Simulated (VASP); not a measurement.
# BeCr3 in VASP: notebook, part 2 of 2

VASP 6.6.1. Earlier steps stand in the parts before.

**3. Relaxation of cell and atoms, PBEsol+U, collinear spin, ferromagnetic start**

Input file INCAR:

```
SYSTEM = BeCr3
ALGO = Normal
EDIFF = 1E-6
EDIFFG = -0.02
ENCUT = 600
GGA = PS
IBRION = 2
ISIF = 3
ISMEAR = -1
ISPIN = 2
LASPH = .TRUE.
LCHARG = .FALSE.
LDAU = .TRUE.
LDAUJ = 0 0
LDAUL = 2 -1
LDAUPRINT = 1
LDAUTYPE = 2
LDAUU = 8 0
LMAXMIX = 4
LORBIT = 11
LREAL = .FALSE.
LWAVE = .FALSE.
MAGMOM = 3 3 3 0
NELM = 150
NSW = 40
PREC = Accurate
SIGMA = 0.05
```

Input file KPOINTS:

```
k-points
0
G
  6 6 6
  0 0 0
```

Input file POSCAR:

```
BeCr3
1.0
    3.5112140000      0.0000000000      0.0000000000
    0.0000000000      3.5112140000      0.0000000000
    0.0000000000      0.0000000000      3.5112140000
Cr Be
3 1
Direct
    0.5000000000      0.5000000000      0.0000000000
    0.5000000000      0.0000000000      0.5000000000
    0.0000000000      0.5000000000      0.5000000000
    0.0000000000      0.0000000000      0.0000000000
```

Potentials or basis: VASP PAW PBE potentials, recommended.

Started as:

```sh
$ cat potpaw_PBE.64/Cr_pv/POTCAR potpaw_PBE.64/Be/POTCAR > POTCAR
$ mpirun -np 1 vasp_std > vasp.out
```

OUTCAR:

```text
SYSTEM = BeCr3
   EDIFF = 1E-6
   EDIFFG = -0.02
   ENCUT = 600
   GGA = PS
   IBRION = 2
   ISIF = 3
   ISMEAR = -1
   ISPIN = 2
   LASPH = .TRUE.
   LORBIT = 11
   LREAL = .FALSE.
   NELM = 150
   NSW = 40
   PREC = Accurate

 ion  position               nearest neighbor table
   1  0.500  0.500  0.000-   2 2.48   3 2.48   4 2.48   2 2.48   3 2.48   2 2.48   4 2.48   2 2.48
                             3 2.48   4 2.48   3 2.48   4 2.48
   2  0.500  0.000  0.500-   1 2.48   3 2.48   4 2.48   1 2.48   4 2.48   1 2.48   3 2.48   1 2.48
                             3 2.48   4 2.48   4 2.48   3 2.48
   3  0.000  0.500  0.500-   1 2.48   2 2.48   4 2.48   1 2.48   4 2.48   2 2.48   4 2.48   4 2.48
                             1 2.48   2 2.48   1 2.48   2 2.48
   4  0.000  0.000  0.000-   1 2.48   2 2.48   3 2.48   2 2.48   3 2.48   1 2.48   3 2.48   3 2.48
                             1 2.48   2 2.48   2 2.48   1 2.48

  LATTYP: Found a simple cubic cell.
 ALAT       =     3.5112140000

  Lattice vectors:

 A1 = (   3.5112140000,   0.0000000000,   0.0000000000)
 A2 = (   0.0000000000,   3.5112140000,   0.0000000000)
 A3 = (   0.0000000000,   0.0000000000,   3.5112140000)

Analysis of symmetry for initial positions (statically):
=====================================================================
 Subroutine PRICEL returns:
 Original cell was already a primitive cell.

 Routine SETGRP: Setting up the symmetry group for a
 simple cubic supercell.

 Subroutine GETGRP returns: Found 48 space group operations
 (whereof 48 operations were pure point group operations)
 out of a pool of 48 trial point group operations.

The static configuration has the point symmetry O_h .

Analysis of symmetry for dynamics (positions and initial velocities):
=====================================================================
 Subroutine PRICEL returns:
 Original cell was already a primitive cell.

 Routine SETGRP: Setting up the symmetry group for a
 simple cubic supercell.

 Subroutine GETGRP returns: Found 48 space group operations
 (whereof 48 operations were pure point group operations)
 out of a pool of 48 trial point group operations.

The dynamic configuration has the point symmetry O_h .

Analysis of structural, dynamic, and magnetic symmetry:
=====================================================================
 Subroutine PRICEL returns:
 Original cell was already a primitive cell.

 Routine SETGRP: Setting up the symmetry group for a
 simple cubic supercell.

 Subroutine GETGRP returns: Found 48 space group operations
 (whereof 48 operations were pure point group operations)
 out of a pool of 48 trial point group operations.

The overall configuration has the point symmetry O_h .

 Subroutine INISYM returns: Found 48 space group operations
 (whereof 48 operations are pure point group operations),
 and found     1 'primitive' translations

----------------------------------------------------------------------------------------

                                     Primitive cell

  volume of cell :      43.2884

  direct lattice vectors                    reciprocal lattice vectors
     3.511214000  0.000000000  0.000000000     0.284801781  0.000000000  0.000000000
[... 74 lines left out ...]
   NGXF,Y,Z  is equivalent  to a cutoff of  26.51, 26.51, 26.51 a.u.
 SYSTEM =  BeCr3
   PREC   = accura    normal or accurate (medium, high low for compatibility)
   ISTART =      0    job   : 0-new  1-cont  2-samecut
   ICHARG =      2    charge: 1-file 2-atom 10-const
   ISPIN  =      2    spin polarized calculation?
   LNONCOLLINEAR =      F non collinear calculations
   LSORBIT =      F    spin-orbit coupling
   LASPH  =      T    aspherical Exc in radial PAW
   ENCUT  =  600.0 eV  44.10 Ry    6.64 a.u.   7.01  7.01  7.01*2*pi/ulx,y,z
   NELM   =    150;   NELMIN=  2; NELMDL= -5     # of ELM steps
   EDIFF  = 0.1E-05   stopping-criterion for ELM
   LREAL  =      F    real-space projection
   EDIFFG = -.2E-01   stopping-criterion for IOM
   NSW    =     40    number of steps for IOM
   IBRION =      2    ionic relax: 0-MD 1-quasi-New 2-CG
   NFREE  =      1    steps in history (QN), initial steepest desc. (CG)
   ISIF   =      3    stress and relaxation
   ISYM   =      2    0-nonsym 1-usesym 2-fastsym
   POTIM  = 0.5000    time-step for ionic-motion
   TEBEG  =    0.0;   TEEND  =   0.0 temperature during run
   PSTRESS=    0.0 pullay stress
   NELECT =      38.0000    total number of electrons
   NUPDOWN=      -1.0000    fix difference up-down
   EMIN   =  10.00;   EMAX   =-10.00  energy-range for DOS
   EFERMI =   0.00;   METHOD = LEGACY
   ISMEAR =    -1;   SIGMA  =   0.05  broadening in eV -4-tet -1-fermi 0-gaus
   EFERMI_NEDOS =   21; number of points for ismear=-14 and -15
   IALGO  =     38    algorithm
   IMIX   =      4    mixing-type and parameters
     AMIX     =   0.40;   BMIX     =  1.00
     AMIX_MAG =   1.60;   BMIX_MAG =  1.00
  volume/ion in A,a.u.               =      10.82        73.03
  Fermi-wavevector in a.u.,A,eV,Ry     =   1.567516  2.962176 33.430975  2.457107
  Thomas-Fermi vector in A             =   2.669684
   LORBIT       =     11    0 simple, 1 ext, 2 COOP (PROOUT), +10 PAW based schemes
 LDA+U is selected, type is set to LDAUTYPE =  2
   angular momentum for each species LDAUL =     2   -1
   U (eV)           for each species LDAUU =   8.0  0.0
   J (eV)           for each species LDAUJ =   0.0  0.0
   GGA     = PS    functional components
   LHFCALC =     F    Hartree Fock is set to
   AEXX    =    0.0000 exact exchange contribution
   IVDW    =     0    specifies the selected vdW correction
   LEPSILON=     F    determine dielectric tensor
   LRPA    =     F    only Hartree local field effects (RPA)
 conjugate gradient relaxation of ions
 spin polarized calculation
  energy-cutoff  :      600.00
  volume of cell :       43.29
 maximum number of plane-waves:      1472
   NGX = 15   NGY = 15   NGZ = 15

--------------------------------------- Ionic step        1  -------------------------------------------

 number of electron      37.9999983 magnetization       9.1328840

 number of electron      37.9999983 magnetization      13.3884332

 Free energy of the ion-electron system (eV)
  ---------------------------------------------------
  Ewald energy   TEWEN  =     -3740.68869392
  -Hartree energ DENC   =     -1130.47073488
  -exchange      EXHF   =         0.00000000
  -V(xc)+E(xc)   XCENC  =       177.48246315
  PAW double counting   =      4902.76906025    -5009.17894348
  entropy T*S    EENTRO =        -0.01492275
  eigenvalues    EBANDS =      -418.58735845
  Solvation  Ediel_sol  =         0.00000000
  ext. energy  EPLUGINS =         0.00000000
  ---------------------------------------------------
  free energy    TOTEN  =       -14.23324991 eV

  energy without entropy =      -14.21832716  energy(sigma->0) =      -14.22578854

 E-fermi :  10.2690     XC(G=0): -12.7670     alpha+bet :-18.7275

 val. band max:       10.2348059060   @ k =   0.1667   0.0000   0.0000
 cond. band min:      10.2944427585   @ k =   0.3333   0.3333   0.1667
 fundamental gap:      0.0596368524
 Fermi energy:        10.2690094063
[... 1290 lines left out ...]
 number of electron      37.9999786 magnetization       9.7749510

 number of electron      37.9999860 magnetization      14.7084245

 E-fermi :   3.4661     XC(G=0):  -9.3925     alpha+bet : -9.2335

 val. band max:        3.4149588073   @ k =   0.3333   0.3333   0.3333
 cond. band min:       3.4841306820   @ k =   0.1667   0.1667   0.0000
 fundamental gap:      0.0691718747
 Fermi energy:         3.4660846863
[... 1573 lines left out ...]
--------------------------------------- Ionic step        7  -------------------------------------------

 number of electron      37.9999962 magnetization      14.2996590

 Free energy of the ion-electron system (eV)
  ---------------------------------------------------
  Ewald energy   TEWEN  =     -3190.57759021
  -Hartree energ DENC   =     -1433.71515738
  -exchange      EXHF   =         0.00000000
  -V(xc)+E(xc)   XCENC  =       173.61266130
  PAW double counting   =      4126.80540032    -4228.74627267
  entropy T*S    EENTRO =        -0.01730979
  eigenvalues    EBANDS =      -580.62321747
  Solvation  Ediel_sol  =         0.00000000
  ext. energy  EPLUGINS =         0.00000000
  ---------------------------------------------------
  free energy    TOTEN  =       -18.77204776 eV

  energy without entropy =      -18.75473797  energy(sigma->0) =      -18.76339287

 E-fermi :   5.3336     XC(G=0): -10.3969     alpha+bet :-11.6207

 val. band max:        5.2874870359   @ k =   0.5000   0.5000   0.0000
 cond. band min:       5.3505569958   @ k =   0.3333   0.1667   0.0000
 fundamental gap:      0.0630699599
 Fermi energy:         5.3336428271
[... 1282 lines left out ...]
  FREE ENERGIE OF THE ION-ELECTRON SYSTEM (eV)
  ---------------------------------------------------
  free  energy   TOTEN  =       -18.7720477625 eV

  energy  without entropy=      -18.7547379717  energy(sigma->0) =      -18.76339287

 reached required accuracy - stopping structural energy minimisation

 total charge

# of ion       s       p       d       tot
------------------------------------------
    1        0.245   6.146   4.351  10.742
    2        0.245   6.146   4.351  10.742
    3        0.245   6.146   4.351  10.742
    4        0.413   0.371   0.000   0.784
--------------------------------------------------
tot          1.147  18.810  13.053  33.011

 magnetization (x)

# of ion       s       p       d       tot
------------------------------------------
    1        0.034   0.062   4.289   4.385
    2        0.034   0.062   4.289   4.385
    3        0.034   0.062   4.289   4.385
    4       -0.082  -0.061   0.000  -0.143
--------------------------------------------------
tot          0.020   0.125  12.868  13.013
```

Hardware: 1 thread of Intel Xeon 6975P-C (Granite Rapids), shared host.

What came out:

```
Free energy                                           : -18.7720 eV
Relaxed volume                                        : 17.44 Å³/atom
Relaxed cell                                          : a = 4.117 Å, b = 4.117 Å, c = 4.117 Å, α = 90.00°, β = 90.00°, γ = 90.00°
Space group after relaxing                            : Pm-3m (No. 221)
Energy gained by relaxing                             : 1134.7 meV/atom
Ionic steps                                           : 7
Pressure after relaxing                               : 0.2 GPa
Band gap on the k mesh                                : none (a metal, or a gap under the smearing width)
Net moment                                            : 14.30 μB per cell
Site moments                                          : Cr +4.38; Be -0.14 μB
Valence electrons inside the program's atomic spheres : Cr 10.74; Be 0.78
```

Step by step:
| step | energy change (eV) | largest force (eV/Å) | pressure (GPa) | volume (Å³) |
| --- | --- | --- | --- | --- |
| 1 | 0.0000 | 0.0000 | 81.57 | 43.29 |
| 2 | -3.9690 | 0.0000 | -8.37 | 87.80 |
| 3 | -4.5357 | 0.0000 | 0.97 | 68.93 |
| 4 | -4.5386 | 0.0000 | -0.31 | 70.39 |
| 5 | -4.5388 | 0.0000 | 0.20 | 69.76 |
| 6 | -4.5388 | 0.0000 | 0.21 | 69.76 |
| 7 | -4.5388 | 0.0000 | 0.18 | 69.76 |

Final structure:
```
CELL_PARAMETERS angstrom
4.11661 0.00000 0.00000
0.00000 4.11661 0.00000
0.00000 0.00000 4.11661
ATOMIC_POSITIONS crystal
Cr 0.50000 0.50000 0.00000
Cr 0.50000 0.00000 0.50000
Cr 0.00000 0.50000 0.50000
Be 0.00000 0.00000 0.00000
```

Caveat: the electronic state changed during the relaxation; the volume moved by over fifteen percent; the potentials were made for another functional, which shifts forces and pressure.

The «fundamental gap» in VASP's log is the distance between the sampled levels on either side of the Fermi energy, which even a metal has on a finite mesh.

A closer look at the VASP input:

There is a warning in the output of the VASP run above:

```
Your highest band is occupied at some k-points! Unless you are
performing a calculation for an insulator or semiconductor, without
unoccupied bands, you have included TOO FEW BANDS!! Please increase
the parameter NBANDS in file INCAR to ensure that the highest band
is unoccupied at all k-points. It is always recommended to include
a few unoccupied bands to accelerate the convergence of
molecular-dynamics runs (even for insulators or semiconductors),
since the presence of unoccupied bands improves wavefunction
prediction and helps to suppress 'band-crossings'.
```

With 28 bands the highest one wasn't always empty. A run without an empty band can't tell whether further states should be occupied, and if they should, its results are off.

The run was repeated with this line in the INCAR, all else as before:

```
NBANDS = 40
```

The warning no longer appears.

|  | first run | second run |
| --- | --- | --- |
| energy per atom, σ → 0 (eV) | -4.6908 | -4.6909 |
| relaxed volume per atom (Å³) | 17.44 | 17.45 |
| relaxed length of the first cell vector (Å) | 4.117 | 4.117 |
| size of the cell's net moment (μB) | 14.30 | 14.30 |

Here the values hardly move, which could only be known by checking.

Both runs used VASP 6.6.1, the later one in a build with local bug fixes.
